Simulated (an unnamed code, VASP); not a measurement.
## Cross-check of InP between VASP and the unnamed code

Aim: how closely do two programs agree when they are given the same cell, functional and k mesh? The cell is taken from a series of runs on this material, whose earlier steps may have relaxed, scaled, displaced or heated it; both programs get it as it stands.

Program: the unnamed code. Level of theory: plane waves, with VASP 6.6.1 beside it; G0W0 gap at PBE0 form with 5 % exact exchange. Results are calculated unless marked as measured.

## Step 1: Starting point

The structure is cubic, space group F-43m (No. 216). The conventional cell has a = 5.869 Å, b = 5.869 Å, c = 5.869 Å, α = 90.00°, β = 90.00°, γ = 90.00°. Nearest to In lie 4 P at 2.54 Å. Nearest to P lie 4 In at 2.54 Å. Farther neighbours are not listed.

## Step 2: VASP: G0W0 gap, PBE0 form with 5 % exact exchange

Quasiparticle shifts depend on high empty states and on the cores, so they are the hardest test of two PAW sets.

Lines of VASP's logs that name or quote its potential files are left out.

The run reads the wave functions of an earlier VASP run, which isn't shown here.

Contents of INCAR:

```
SYSTEM = InP
PREC = Accurate
ENCUT = 300
ISMEAR = 0
SIGMA = 0.01
LREAL = .FALSE.
LHFCALC = .TRUE.
AEXX = 0.25
GGA = PE
LASPH = .TRUE.
NBANDS = 224
PRECFOCK = Fast
ALGO = EVGW0
NELMGW = 1
ENCUTGW = 150
NOMEGA = 64
NBANDSGW = 24
LWAVE = .FALSE.
LCHARG = .FALSE.
```

Contents of POSCAR:

```
InP
1.0
    0.0000000000      2.9343500000      2.9343500000
    2.9343500000      0.0000000000      2.9343500000
    2.9343500000      2.9343500000      0.0000000000
In P
1 1
Direct
    0.0000000000      0.0000000000      0.0000000000
    0.2500000000      0.2500000000      0.2500000000
```

Contents of KPOINTS:

```
Automatic mesh
0
Gamma
6 6 6
0 0 0
```

PAW data sets: In_d_GW and P_GW (PBE family, release 64).

On the command line:

```
mpirun -np 8 vasp_std
```

Numbers of over 12 decimals in the logs are rounded to 6 here.

What it wrote:

```text
[banner, memory and clock lines left out]
running    8 mpi-ranks, on    1 nodes
 distrk:  each k-point on    8 cores,    1 groups
 distr:  one band on    1 cores,    8 groups

 POSCAR found type information on POSCAR InP
 POSCAR found :  2 types and       2 ions
|                                                                             |
|           W    W    AA    RRRRR   N    N  II  N    N   GGGG   !!!           |
|           W    W   A  A   R    R  NN   N  II  NN   N  G    G  !!!           |
|           W    W  A    A  R    R  N N  N  II  N N  N  G       !!!           |
|           W WW W  AAAAAA  RRRRR   N  N N  II  N  N N  G  GGG   !            |
|           WW  WW  A    A  R   R   N   NN  II  N   NN  G    G                |
|           W    W  A    A  R    R  N    N  II  N    N   GGGG   !!!           |
|                                                                             |
|     For optimal performance we recommend to set                             |
|       NCORE = 2 up to number-of-cores-per-socket                            |
|     NCORE specifies how many cores store one orbital (NPAR=cpu/NCORE).      |
|     This setting can greatly improve the performance of VASP for DFT.       |
|     The default, NCORE=1 might be grossly inefficient on modern             |
|     multi-core architectures or massively parallel machines. Do your [...]  |
|     Unfortunately you need to use the default for GW and RPA                |
|     calculations (for HF NCORE is supported but not extensively tested      |
|     yet).                                                                   |
|                                                                             |

|                                                                             |
|           W    W    AA    RRRRR   N    N  II  N    N   GGGG   !!!           |
|           W    W   A  A   R    R  NN   N  II  NN   N  G    G  !!!           |
|           W    W  A    A  R    R  N N  N  II  N N  N  G       !!!           |
|           W WW W  AAAAAA  RRRRR   N  N N  II  N  N N  G  GGG   !            |
|           WW  WW  A    A  R   R   N   NN  II  N   NN  G    G                |
|           W    W  A    A  R    R  N    N  II  N    N   GGGG   !!!           |
|                                                                             |
|     The default for ENCUTGWSOFT is different in this version of VASP.       |
|     please manually set ENCUTGWSOFT =150 in the INCAR file.                 |
|                                                                             |

 LDA part: xc-table for (Slater+PW92), standard interpolation
 found WAVECAR, reading the header
 POSCAR, INCAR and KPOINTS ok, starting setup
 FFT: planning ... GRIDC
 FFT: planning ... GRID_SOFT
 FFT: planning ... GRID
 reading WAVECAR
 the WAVECAR file was read successfully
 initial charge from wavefunction

 The Fermi energy was updated, please check that it is located mid-gap
 values below the HOMO (VB) or above the LUMO (CB) will cause erroneous energies
 E-fermi :   4.1628

 calculate exact exchange contribution
 the WAVEDER file was read successfully
energies w=
    0.000    0.000    0.430    0.000    0.858    0.000    1.285    0.000
    1.709    0.000    2.129    0.000    2.545    0.000    2.956    0.000
    3.362    0.000    3.762    0.000    4.157    0.000    4.546    0.000
    4.930    0.000    5.309    0.000    5.684    0.000    6.053    0.000
    6.419    0.000    6.782    0.000    7.142    0.000    7.500    0.000
    7.856    0.000    8.213    0.000    8.569    0.000    8.926    0.000
    9.286    0.000    9.648    0.000   10.015    0.000   10.386    0.000
   10.764    0.000   11.148    0.000   11.542    0.000   11.946    0.000
   12.362    0.000   12.791    0.000   13.236    0.000   13.699    0.000
   14.182    0.000   14.689    0.000   15.222    0.000   15.786    0.000
   16.384    0.000   17.022    0.000   17.706    0.000   18.442    0.000
   19.240    0.000   20.110    0.000   21.062    0.000   22.114    0.000
   23.283    0.000   24.592    0.000   26.071    0.000   27.758    0.000
   29.702    0.000   31.970    0.000   34.651    0.000   37.872    0.000
   41.814    0.000   46.748    0.000   53.100    0.000   61.574    0.000
   73.430    0.000   91.168    0.000  120.542    0.000  178.418    0.000
 responsefunction array rank=     224
 LDA part: xc-table for (Slater+PW92), standard interpolation

 allocating   8 responsefunctions rank=   224
 shmem allocating  64 responsefunctions rank=   224
 response function shared by NCSHMEM nodes    1
 Doing            8  frequencies on each core in blocks of           64
NQ=   1    0.0000    0.0000    0.0000,
|.........|.........|.........|.........|.........|.........|.........|.........
 performed       1007000 updates of chi_q(r,r)
 total number of BLAS operations        264.17 Gflops
NQ=   2    0.1667    0.0000    0.0000,
|.........|.........|.........|.........|.........|.........|.........|.........
 performed       2746000 updates of chi_q(r,r)
 total number of BLAS operations        848.85 Gflops
NQ=   3    0.3333    0.0000    0.0000,
|.........|.........|.........|.........|.........|.........|.........|.........
 performed       4485000 updates of chi_q(r,r)
 total number of BLAS operations       1433.53 Gflops
NQ=   4    0.5000    0.0000    0.0000,
|.........|.........|.........|.........|.........|.........|.........|.........
 performed       5966000 updates of chi_q(r,r)
 total number of BLAS operations       1956.05 Gflops
NQ=   5    0.1667    0.1667    0.0000,
|.........|.........|.........|.........|.........|.........|.........|.........
 performed       7705000 updates of chi_q(r,r)
 total number of BLAS operations       2523.74 Gflops
NQ=   6    0.3333    0.1667    0.0000,
|.........|.........|.........|.........|.........|.........|.........|.........
 performed      10368000 updates of chi_q(r,r)
 total number of BLAS operations       3499.66 Gflops
NQ=   7    0.5000    0.1667    0.0000,
|.........|.........|.........|.........|.........|.........|.........|.........
 performed      13031000 updates of chi_q(r,r)
 total number of BLAS operations       4503.13 Gflops
NQ=   8   -0.3333    0.1667    0.0000,
|.........|.........|.........|.........|.........|.........|.........|.........
 performed      15694000 updates of chi_q(r,r)
 total number of BLAS operations       5451.87 Gflops
NQ=   9   -0.1667    0.1667    0.0000,
|.........|.........|.........|.........|.........|.........|.........|.........
 performed      18013000 updates of chi_q(r,r)
 total number of BLAS operations       6254.75 Gflops
NQ=  10    0.3333    0.3333    0.0000,
|.........|.........|.........|.........|.........|.........|.........|.........
 performed      19752000 updates of chi_q(r,r)
 total number of BLAS operations       6915.93 Gflops
NQ=  11    0.5000    0.3333    0.0000,
|.........|.........|.........|.........|.........|.........|.........|.........
 performed      22415000 updates of chi_q(r,r)
 total number of BLAS operations       7846.78 Gflops
NQ=  12   -0.3333    0.3333    0.0000,
|.........|.........|.........|.........|.........|.........|.........|.........
 performed      24734000 updates of chi_q(r,r)
 total number of BLAS operations       8744.97 Gflops
NQ=  13    0.5000    0.5000    0.0000,
|.........|.........|.........|.........|.........|.........|.........|.........
 performed      26064000 updates of chi_q(r,r)
 total number of BLAS operations       9269.55 Gflops
NQ=  14    0.5000    0.3333    0.1667,
|.........|.........|.........|.........|.........|.........|.........|.........
 performed      29050000 updates of chi_q(r,r)
 total number of BLAS operations      10323.12 Gflops
NQ=  15   -0.3333    0.3333    0.1667,
|.........|.........|.........|.........|.........|.........|.........|.........
 performed      31864000 updates of chi_q(r,r)
 total number of BLAS operations      11335.01 Gflops
NQ=  16   -0.3333    0.5000    0.1667,
|.........|.........|.........|.........|.........|.........|.........|.........
 performed      34194000 updates of chi_q(r,r)
 total number of BLAS operations      12141.60 Gflops
 resolving degeneracies of screened two electron integrals

 calculate QP shifts <psi_nk| G(iteration)W_0 |psi_nk>: iteration 1
 entering main loop
```

Parts of OUTCAR (step 2):

```text
ion  position               nearest neighbor table
   1  0.000  0.000  0.000-   2 2.54   2 2.54   2 2.54   2 2.54
   2  0.250  0.250  0.250-   1 2.54   1 2.54   1 2.54   1 2.54

  LATTYP: Found a face centered cubic cell.
 ALAT       =     5.8687000000

 Subroutine GETGRP returns: Found 24 space group operations
 (whereof 24 operations were pure point group operations)

The static configuration has the point symmetry T_d .

 Found     16 irreducible k-points:

   k-points           NKPTS =     16   k-points in BZ     NKDIM =    216   number of bands    NBANDS=    224

   dimension x,y,z NGX =    24 NGY =   24 NGZ =   24
   dimension x,y,z NGXF=    48 NGYF=   48 NGZF=   48

   ENCUT  =  300.0 eV  22.05 Ry    4.70 a.u.   5.86  5.86  5.86*2*pi/ulx,y,z

   NELECT =      18.0000    total number of electrons

  energy-cutoff  :      300.00
  volume of cell :       50.53
      direct lattice vectors                 reciprocal lattice vectors
     0.000000000  2.934350000  2.934350000    -0.170395488  0.170395488  0.170395488
     2.934350000  0.000000000  2.934350000     0.170395488 -0.170395488  0.170395488
     2.934350000  2.934350000  0.000000000     0.170395488  0.170395488 -0.170395488

 k-points in reciprocal lattice and weights: Automatic mesh
   0.00000000  0.00000000  0.00000000       0.005
   0.16666667  0.00000000  0.00000000       0.037
   0.33333333  0.00000000  0.00000000       0.037
   0.50000000  0.00000000  0.00000000       0.019
   0.16666667  0.16666667  0.00000000       0.028
   0.33333333  0.16666667  0.00000000       0.111
   0.50000000  0.16666667  0.00000000       0.111
  -0.33333333  0.16666667  0.00000000       0.111
  -0.16666667  0.16666667  0.00000000       0.056
[...]
-0.33333333  0.33333333  0.16666667       0.111
  -0.33333333  0.50000000  0.16666667       0.056

 E-fermi :   4.1628

 QP shifts <psi_nk| G(iteration)W_0 |psi_nk>: iteration 1
 for sc-GW calculations column KS-energies equals QP-energies in previous step
 and V_xc(KS)=  KS-energies - (<T + V_ion + V_H > + <T+V_H+V_ion>^1  + <V_x>^1)
 k-point   1 :       0.0000    0.0000    0.0000
  band No.  KS-energies  QP-energies   sigma(KS)   V_xc(KS)     V^pw_x(r,r')   Z            occupation Imag(sigma)
    ...
      6      -9.6916      -9.0278     -12.3935     -13.3718     -18.2483       0.6785       2.0000       0.7520
      7       3.1170       3.0792     -13.0268     -12.9792     -13.9451       0.7933       2.0000       0.0342
      8       3.1170       3.0792     -13.0268     -12.9792     -13.9451       0.7933       2.0000       0.0342
      9       3.1170       3.0792     -13.0268     -12.9792     -13.9451       0.7933       2.0000       0.0342
     10       5.2087       4.8989     -10.4728     -10.0892      -6.7868       0.8074       0.0000      -0.0145
     11       8.7272       8.4104      -9.5471      -9.1519      -5.4308       0.8017       0.0000      -0.0274
     12       8.7272       8.4104      -9.5471      -9.1519      -5.4308       0.8017       0.0000      -0.0274
     13       8.7272       8.4104      -9.5471      -9.1519      -5.4308       0.8017       0.0000      -0.0274
    ...

 k-point   2 :       0.1667    0.0000    0.0000
  band No.  KS-energies  QP-energies   sigma(KS)   V_xc(KS)     V^pw_x(r,r')   Z            occupation Imag(sigma)
    ...
      6      -9.3527      -8.6975     -12.5267     -13.4779     -18.2733       0.6888       2.0000       0.7338
      7       0.8070       0.8049     -12.3993     -12.3966     -13.7525       0.7777       2.0000       0.0462
      8       2.7862       2.7474     -12.8660     -12.8169     -13.8611       0.7916       2.0000       0.0343
      9       2.7862       2.7474     -12.8660     -12.8169     -13.8611       0.7916       2.0000       0.0343
     10       6.3272       6.0143     -10.3601      -9.9706      -6.5738       0.8031       0.0000      -0.0183
     11       9.1390       8.7734      -9.7617      -9.3005      -5.5230       0.7925       0.0000      -0.0348
     12       9.2052       8.8804      -9.6522      -9.2438      -5.4102       0.7953       0.0000      -0.0304
     13       9.2052       8.8804      -9.6522      -9.2438      -5.4102       0.7953       0.0000      -0.0304
    ...

 k-point   3 :       0.3333    0.0000    0.0000
  band No.  KS-energies  QP-energies   sigma(KS)   V_xc(KS)     V^pw_x(r,r')   Z            occupation Imag(sigma)
    ...
      6      -8.4763      -7.8490     -12.8866     -13.7800     -18.3672       0.7021       2.0000       0.6651
      7      -1.9030      -1.7990     -11.9762     -12.1161     -14.4132       0.7432       2.0000       0.0888
      8       2.2597       2.2225     -12.6940     -12.6468     -13.8484       0.7881       2.0000       0.0348
      9       2.2597       2.2225     -12.6940     -12.6468     -13.8484       0.7881       2.0000       0.0348
     10       6.1860       5.8752      -9.9662      -9.5814      -6.1701       0.8077       0.0000      -0.0170
     11       9.5544       9.2131      -9.4061      -8.9755      -5.1047       0.7925       0.0000      -0.0359
     12       9.5544       9.2131      -9.4061      -8.9755      -5.1047       0.7925       0.0000      -0.0359
     13      11.0570      10.5678      -9.4416      -8.8026      -4.5868       0.7655       0.0000      -0.0730
    ...

 k-point   4 :       0.5000    0.0000    0.0000
  band No.  KS-energies  QP-energies   sigma(KS)   V_xc(KS)     V^pw_x(r,r')   Z            occupation Imag(sigma)
    ...
      6      -7.8252      -7.2140     -13.2602     -14.1215     -18.5665       0.7096       2.0000       0.6074
      7      -3.2065      -3.0361     -11.5543     -11.7885     -14.4849       0.7275       2.0000       0.1439
      8       2.0410       2.0047     -12.6407     -12.5945     -13.8657       0.7859       2.0000       0.0350
      9       2.0410       2.0047     -12.6407     -12.5945     -13.8657       0.7859       2.0000       0.0350
     10       6.0184       5.7091      -9.9529      -9.5703      -6.1942       0.8086       0.0000      -0.0160
     11       9.4744       9.1289      -9.2163      -8.7813      -4.9648       0.7945       0.0000      -0.0364
     12       9.4744       9.1289      -9.2163      -8.7813      -4.9648       0.7945       0.0000      -0.0364
     13      11.8364      11.2376      -8.1216      -7.3399      -3.2145       0.7662       0.0000      -0.0933
    ...

[... 4 further parts left out ...]
```

## Correction: the share of exact exchange, and the frequency grid

The two programs did not start from the same functional. The comparison was meant to have 5 % exact exchange, as the headings say and as the unnamed code was given, but the INCAR of VASP's run of step 2 has AEXX = 0.25. That is a valid input, so VASP had no reason to object, and the first comparison says nothing about the programs. The ground state, the empty bands and the GW step all have to be run again with the right share.

The frequency grid is coarse too. NOMEGA = 64 has to cover frequencies up to 178 eV, and near 10 eV its points are 0.37 eV apart. A coarse grid also brings a wide broadening, because the default CSHIFT goes as OMEGAMAX/NOMEGA, and that shifts the quasiparticle levels.

The rerun takes more frequencies, sets the end of the grid's dense part (OMEGAMAX), and fixes CSHIFT so that grid and broadening can be tested one at a time. After a fresh ground state and empty bands, the GW step runs with these changes:

```diff
-AEXX = 0.25
+AEXX = 0.05
-NOMEGA = 64
+NOMEGA = 384
+MAXMEM = 1400
+OMEGAMAX = 30
+CSHIFT = 0.2
```

MAXMEM only caps each rank's memory. Started by `mpirun -np 16 vasp_std`, it gives these band edges in OUTCAR:

```text
 k-point   1 :       0.0000    0.0000    0.0000
  band No.  KS-energies  QP-energies   sigma(KS)   V_xc(KS)     V^pw_x(r,r')   Z            occupation Imag(sigma)
    ...
      9       3.7363       3.3031     -12.9537     -12.3771     -13.8486       0.7513       2.0000       0.0069
     10       4.6834       4.6571     -10.8024     -10.7684      -7.1172       0.7716       0.0000      -0.0625
```

One finer run alone wouldn't show convergence, so it is part of a series:

| run | NOMEGA | OMEGAMAX (eV) | CSHIFT (eV) | spacing near 10 eV (eV) | gap (eV) |
| --- | --- | --- | --- | --- | --- |
| first run | 64 | default | default | 0.37 | 1.820 |
| with AEXX mended | 64 | default | default | 0.35 | 1.364 |
| test | 192 | 30 | 0.4 | 0.29 | 1.375 |
| test | 192 | 30 | 0.2 | 0.29 | 1.353 |
| rerun | 384 | 30 | 0.2 | 0.15 | 1.354 |

Doubling the grid from 192 to 384 points moves the gap by 1 meV. Halving the broadening from 0.4 to 0.2 eV moves it by 22 meV. So the frequency integration is now good to about 0.02 eV. The first run was on 8 MPI ranks of Intel Xeon Platinum 8488C (Sapphire Rapids), shared host. The new runs used another build of VASP 6.6.1, on 16 MPI ranks of AMD EPYC (Zen 3) in a virtual machine, shared host.

The quasiparticle gap on this mesh is 1.35 eV, not 1.82 eV: the first set-up put it 0.47 eV (34 %) too high. Convergence in the bands, the response cutoff and the k mesh is a separate matter, which this test doesn't settle.

(Part 1 of 2 ends here.)

[Lines on the potential files, build, host, timing and source positions are cut from VASP's logs without a mark.]

[Logs are printed without paths, hosts, clocks, repeated set-up lines and the standing remarks that a program may print on its own settings, such as how far it seeks lower states.]

[Hosts, paths, dates, database ids (printed as entryN), source tags and the programs' standing remarks are cut or masked in the printed files.]
